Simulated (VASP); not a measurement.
# Sr(100): what the settings do to the level below the vacuum, part 2 of 5

How far does the level below the vacuum of Sr(100) depend on the numerical settings, and how far on the functional?

VASP 6.6.1, plane waves and PAW; the level of theory is named at each step.

So far, highest filled level below the vacuum (eV): step 2 (the base run) 2.51.

## 3. Another mesh, mesh points along a 3, k-mesh 3×3×1

Level of this step: PBEsol; plane waves and PAW (Sr_sv) (VASP).

The mesh decides how well the Fermi level or the band edge is found.

INCAR

```
SYSTEM = Sr
PREC = Normal
ENCUT = 350
EDIFF = 1E-06
NELM = 120
ISMEAR = 1
SIGMA = 0.1
LREAL = .FALSE.
ALGO = Normal
GGA = PS
NBANDS = 43
LORBIT = 11
LWAVE = .FALSE.
LCHARG = .FALSE.
NCORE = 4
IDIPOL = 3
LDIPOL = .TRUE.
DIPOL = 0.5 0.5 0.5
LVHAR = .TRUE.
LVACPOTAV = .TRUE.
```

POSCAR

```
Sr
1.0
    4.2992092296      0.0000000000      0.0000000000
    0.0000000000      4.2992092296      0.0000000000
    0.0000000000      0.0000000000     36.2400000000
Sr
7
Direct
    0.0000000000      0.0000000000      0.2483443709
    0.5000000000      0.5000000000      0.3322295806
    0.0000000000      0.0000000000      0.4161147903
    0.5000000000      0.5000000000      0.5000000000
    0.0000000000      0.0000000000      0.5838852097
    0.5000000000      0.5000000000      0.6677704194
    0.0000000000      0.0000000000      0.7516556291
```

KPOINTS

```
Automatic mesh
0
Gamma
3 3 1
0 0 0
```

Potentials, in the order of the species: Sr_sv (PBE family, release 64).

The run is started by

```
$ mpirun -np 4 vasp_std
```

The program printed:

```text
[banner, memory and clock lines left out]
running    4 mpi-ranks, on    1 nodes
 distrk:  each k-point on    4 cores,    1 groups
 distr:  one band on    4 cores,    1 groups

 POSCAR found type information on POSCAR Sr
 POSCAR found :  1 types and       7 ions
 [... a notice as in an earlier step ...]

 LDA part: xc-table for (Slater+PW92), standard interpolation
 POSCAR, INCAR and KPOINTS ok, starting setup
 FFT: planning ... GRIDC
 FFT: planning ... GRID_SOFT
 FFT: planning ... GRID
 WAVECAR not read
 entering main loop
       N       E                     dE             d eps       ncg     rms          rms(c)
DAV:   1     0.352265314832E+03    0.35227E+03   -0.28177E+04   354   0.958E+02
DAV:   2     0.314732797395E+02   -0.32079E+03   -0.31636E+03   294   0.248E+02
DAV:   3    -0.707211585132E+01   -0.38545E+02   -0.38210E+02   356   0.529E+01
DAV:   4    -0.121963358637E+02   -0.51242E+01   -0.51096E+01   452   0.201E+01
DAV:   5    -0.124842806251E+02   -0.28794E+00   -0.28766E+00   412   0.387E+00    0.337E+01
DAV:   6    -0.140576747966E+02   -0.15734E+01   -0.26021E+01   377   0.100E+01    0.240E+01
DAV:   7    -0.217763329983E+02   -0.77187E+01   -0.12195E+02   337   0.120E+01    0.329E+01
DAV:   8    -0.118695724621E+02    0.99068E+01   -0.60327E+01   337   0.806E+00    0.100E+01
DAV:   9    -0.118038261491E+02    0.65746E-01   -0.48825E+00   380   0.335E+00    0.546E+00
DAV:  10    -0.117363507513E+02    0.67475E-01   -0.43926E-01   372   0.124E+00    0.366E+00
DAV:  11    -0.116843913021E+02    0.51959E-01   -0.12189E-01   364   0.511E-01    0.234E+00
DAV:  12    -0.116558551858E+02    0.28536E-01   -0.94166E-02   340   0.591E-01    0.115E+00
DAV:  13    -0.116537312956E+02    0.21239E-02   -0.31637E-02   356   0.383E-01    0.713E-01
DAV:  14    -0.116535569776E+02    0.17432E-03   -0.40335E-03   372   0.148E-01    0.390E-01
DAV:  15    -0.116534534456E+02    0.10353E-03   -0.12282E-02   324   0.171E-01    0.195E-01
DAV:  16    -0.116535359779E+02   -0.82532E-04   -0.13813E-03   340   0.651E-02    0.791E-02
DAV:  17    -0.116537871544E+02   -0.25118E-03   -0.11124E-04   388   0.211E-02    0.722E-02
DAV:  18    -0.116540974661E+02   -0.31031E-03   -0.18536E-04   300   0.425E-02    0.197E-02
DAV:  19    -0.116542215123E+02   -0.12405E-03   -0.95126E-05   332   0.190E-02    0.419E-02
DAV:  20    -0.116542681725E+02   -0.46660E-04   -0.35452E-05   300   0.201E-02    0.158E-02
DAV:  21    -0.116543066852E+02   -0.38513E-04   -0.72346E-05   316   0.178E-02    0.418E-02
DAV:  22    -0.116543048692E+02    0.18160E-05   -0.23319E-05   252   0.141E-02    0.107E-02
DAV:  23    -0.116543117673E+02   -0.68980E-05   -0.47440E-06   228   0.737E-03    0.789E-03
DAV:  24    -0.116543167373E+02   -0.49701E-05   -0.17037E-06   204   0.354E-03    0.331E-03
DAV:  25    -0.116543256129E+02   -0.88756E-05   -0.26462E-06   220   0.264E-03    0.302E-03
DAV:  26    -0.116543274297E+02   -0.18168E-05   -0.39465E-07   212   0.130E-03    0.233E-03
DAV:  27    -0.116543322487E+02   -0.48191E-05   -0.53464E-07   204   0.123E-03    0.231E-03
DAV:  28    -0.116543358154E+02   -0.35666E-05   -0.43960E-07   212   0.173E-03    0.190E-03
DAV:  29    -0.116543383412E+02   -0.25259E-05   -0.89633E-08   196   0.780E-04    0.140E-03
DAV:  30    -0.116543396041E+02   -0.12629E-05   -0.28514E-08   188   0.502E-04    0.793E-04
DAV:  31    -0.116543398925E+02   -0.28841E-06   -0.29301E-08   188   0.468E-04
 [... a notice as in an earlier step ...]

   1 F= -.11654340E+02 E0= -.11647243E+02  d E =-.212903E-01
```

Run time: 9.2 s. Hardware: 4 MPI ranks of Intel Xeon 6975P-C (Granite Rapids), shared host; peak memory 0.58 GiB; 34 s of CPU time.

OUTCAR, selected parts (step 3):

```text
The static configuration has the point symmetry D_4h.

 Found      3 irreducible k-points:

   k-points           NKPTS =      3   k-points in BZ     NKDIM =      3   number of bands    NBANDS=     43

   NELECT =      70.0000    total number of electrons

 E-fermi :  -0.1225

 k-point     1 :       0.0000    0.0000    0.0000
  band No.  band energies     occupation
    ...
     31      -3.1064      2.00000
     32      -2.5712      2.00000
     33      -1.9700      2.00000
     34      -1.3933      2.00000
     35      -0.9285      2.00000
     36       0.2541     -0.00000
     37       0.2967     -0.00000
     38       0.2970     -0.00000
     39       0.3327     -0.00000
     40       0.5327     -0.00000
    ...

 k-point     2 :       0.3333    0.0000    0.0000
  band No.  band energies     occupation
    ...
     32      -1.6929      2.00000
     33      -1.1840      2.00000
     34      -0.6853      2.00000
     35      -0.3328      2.01131
     36      -0.1082      0.75929
     37      -0.0751      0.28860
     38       0.0593     -0.02746
     39       0.3235     -0.00000
     40       0.5048     -0.00000
     41       0.5919     -0.00000
    ...

  Total       -2.6841541     -2.6841541     -1.7997517      0.0000000      0.0000000     -0.0000000
  in kB       -6.4202608     -6.4202608     -4.3048479      0.0000000      0.0000000     -0.0000000
  external PRESSURE =      -5.7151232 kB  Pullay stress =       0.0000000 kB

 POSITION                                       TOTAL-FORCE (eV/Angst)
 -----------------------------------------------------------------------------------
      0.00000      0.00000      9.00000         0.000000     -0.000000      0.083138
      2.14960      2.14960     12.04000        -0.000000      0.000000      0.027838
      0.00000      0.00000     15.08000        -0.000000     -0.000000     -0.015043
      2.14960      2.14960     18.12000         0.000000     -0.000000      0.000000
      0.00000      0.00000     21.16000         0.000000     -0.000000      0.015043
      2.14960      2.14960     24.20000         0.000000      0.000000     -0.027838
      0.00000      0.00000     27.24000        -0.000000      0.000000     -0.083138
 -----------------------------------------------------------------------------------
    total drift:                                0.000000      0.000000      0.000000

  FREE ENERGIE OF THE ION-ELECTRON SYSTEM (eV)
  ---------------------------------------------------
  free  energy   TOTEN  =       -11.6543398925 eV

  energy  without entropy=      -11.6330495495  energy(sigma->0) =      -11.64724311

 vacuum level on the upper side and lower side of the slab         2.411         2.411

 total charge
# of ion       s       p       d       tot
------------------------------------------
    1        2.070   5.670   0.104   7.844
    2        2.058   5.683   0.134   7.875
    3        2.061   5.681   0.130   7.873
    4        2.062   5.681   0.128   7.871
    5        2.061   5.681   0.130   7.873
    6        2.058   5.683   0.134   7.875
    7        2.070   5.670   0.104   7.844
--------------------------------------------------
tot         14.440  39.749   0.865  55.054

[... 7 parts as in an earlier step ...]

[... 3 further parts left out ...]
```

This step gave:

- electronic cycles: 31
- free energy (TOTEN): -11.65 eV
- energy at zero smearing: -11.65 eV
- Fermi energy: -0.1225 eV
- vacuum levels: 2.411, 2.411 eV
- work functions of the upper and lower face: 2.534, 2.534 eV
- highest filled level below the vacuum: 2.534 eV

Force by atom:

```tsv
atom	x (eV/Å)	y (eV/Å)	z (eV/Å)	size
Sr1	0.0000	0.0000	0.0831	0.0831
Sr2	0.0000	0.0000	0.0278	0.0278
Sr3	0.0000	0.0000	-0.0150	0.0150
Sr4	0.0000	0.0000	0.0000	0.0000
Sr5	0.0000	0.0000	0.0150	0.0150
Sr6	0.0000	0.0000	-0.0278	0.0278
Sr7	0.0000	0.0000	-0.0831	0.0831
```

Against the base run its depth below the vacuum changes by +0.03 eV and the energy by +30.0 meV an atom.

## 4. Another mesh, mesh points along a 3, k-mesh 3×3×1 (run 2)

INCAR is that of step 3.

POSCAR is that of step 3.

KPOINTS is that of step 3.

The run is started by

```
$ mpirun -np 4 vasp_std
```

The program printed:

```text
[... set-up lines as in an earlier step ...]
 entering main loop
       N       E                     dE             d eps       ncg     rms          rms(c)
[... 31 cycles as in an earlier step ...]
 [... a notice as in an earlier step ...]

   1 F= -.11654340E+02 E0= -.11647243E+02  d E =-.212903E-01
```

Wall time 9.2 s (4 MPI ranks); peak memory 0.59 GiB; 34 s of CPU time.

Parts of OUTCAR (step 4):

```text
[... 6 parts as in an earlier step ...]

[... 1 further part left out ...]
[key lines of the parts left out:]
E-fermi :  -0.1225
```

Against the base run its depth below the vacuum changes by +0.03 eV and the energy by +30.0 meV an atom.

## 5. Another mesh, mesh points along a 9, k-mesh 9×9×1

Edit INCAR of step 4 so:

```diff
@@ -14,3 +14,3 @@
 LCHARG = .FALSE.
-NCORE = 4
+KPAR = 4
 IDIPOL = 3
```

POSCAR is that of step 4.

KPOINTS

```
Automatic mesh
0
Gamma
9 9 1
0 0 0
```

The run is started by

```
$ mpirun -np 4 vasp_std
```

The program printed:

```text
[banner, memory and clock lines left out]
running    4 mpi-ranks, on    1 nodes
[...]
[... a notice as in an earlier step ...]

 LDA part: xc-table for (Slater+PW92), standard interpolation
 POSCAR, INCAR and KPOINTS ok, starting setup
[...]
entering main loop
       N       E                     dE             d eps       ncg     rms          rms(c)
DAV:   1     0.352155438494E+03    0.35216E+03   -0.27826E+04  1778   0.948E+02
DAV:   2     0.301440443327E+02   -0.32201E+03   -0.31741E+03  1458   0.258E+02
DAV:   3    -0.746722000447E+01   -0.37611E+02   -0.37295E+02  1841   0.521E+01
DAV:   4    -0.124138773817E+02   -0.49467E+01   -0.49293E+01  2193   0.198E+01
[...]
DAV:  30    -0.118975895800E+02   -0.23087E-05   -0.16940E-07   874   0.727E-04    0.146E-03
DAV:  31    -0.118975907328E+02   -0.11528E-05   -0.39855E-08   841   0.385E-04    0.551E-04
DAV:  32    -0.118975916749E+02   -0.94208E-06   -0.57337E-08   825   0.465E-04
 [... a notice as in an earlier step ...]

   1 F= -.11897592E+02 E0= -.11895362E+02  d E =-.668943E-02
```

Wall time 42 s (4 MPI ranks); peak memory 1.4 GiB; 2.7 min of CPU time.

OUTCAR, selected parts (step 5):

```text
  Total       -2.6341288     -2.6341288     -2.2430733      0.0000000      0.0000000      0.0000000
  in kB       -6.3006047     -6.3006047     -5.3652343      0.0000000      0.0000000      0.0000000
  external PRESSURE =      -5.9888145 kB  Pullay stress =       0.0000000 kB

 POSITION                                       TOTAL-FORCE (eV/Angst)
 -----------------------------------------------------------------------------------
      0.00000      0.00000      9.00000        -0.000000      0.000000      0.154130
      2.14960      2.14960     12.04000        -0.000000     -0.000000     -0.058010
      0.00000      0.00000     15.08000        -0.000000     -0.000000      0.016797
      2.14960      2.14960     18.12000        -0.000000     -0.000000      0.000000
      0.00000      0.00000     21.16000         0.000000     -0.000000     -0.016797
      2.14960      2.14960     24.20000        -0.000000     -0.000000      0.058010
      0.00000      0.00000     27.24000         0.000000      0.000000     -0.154130
 -----------------------------------------------------------------------------------
    total drift:                               -0.000000      0.000000      0.000000

  FREE ENERGIE OF THE ION-ELECTRON SYSTEM (eV)
  ---------------------------------------------------
  free  energy   TOTEN  =       -11.8975916749 eV

  energy  without entropy=      -11.8909022485  energy(sigma->0) =      -11.89536187

[... 1 part as in an earlier step ...]

[... 2 further parts left out ...]
[key lines of the parts left out:]
E-fermi :  -0.1209
```

Against the base run its depth below the vacuum changes by +0.02 eV and the energy by -5.5 meV an atom.

## 6. Comparing the runs

Times are for 4 MPI ranks of Intel Xeon 6975P-C (Granite Rapids), shared host. Results by setting:

```tsv
no.	mesh points along a	highest filled level below the vacuum (eV)	energy at zero smearing (eV)	time	memory (GiB)
1	3	2.534	-11.65	9.2 s	0.58
2	3	2.534	-11.65	9.2 s	0.59
3	9	2.527	-11.90	42 s	1.4
```

(Part 2 of 5 ends here.)

[Lines on the potential files, build, host, timing and source positions are cut from VASP's logs without a mark.]

[Logs are printed without paths, hosts, clocks, repeated set-up lines and the standing remarks that a program may print on its own settings, such as how far it seeks lower states.]

[Hosts, paths, dates, database ids (printed as entryN), source tags and the programs' standing remarks are cut or masked in the printed files.]

[Runs that stopped without an error message from VASP are left out.]

[In band tables of VASP the shares of atoms and orbitals are scaled to a sum of 1 inside the atoms' spheres.]
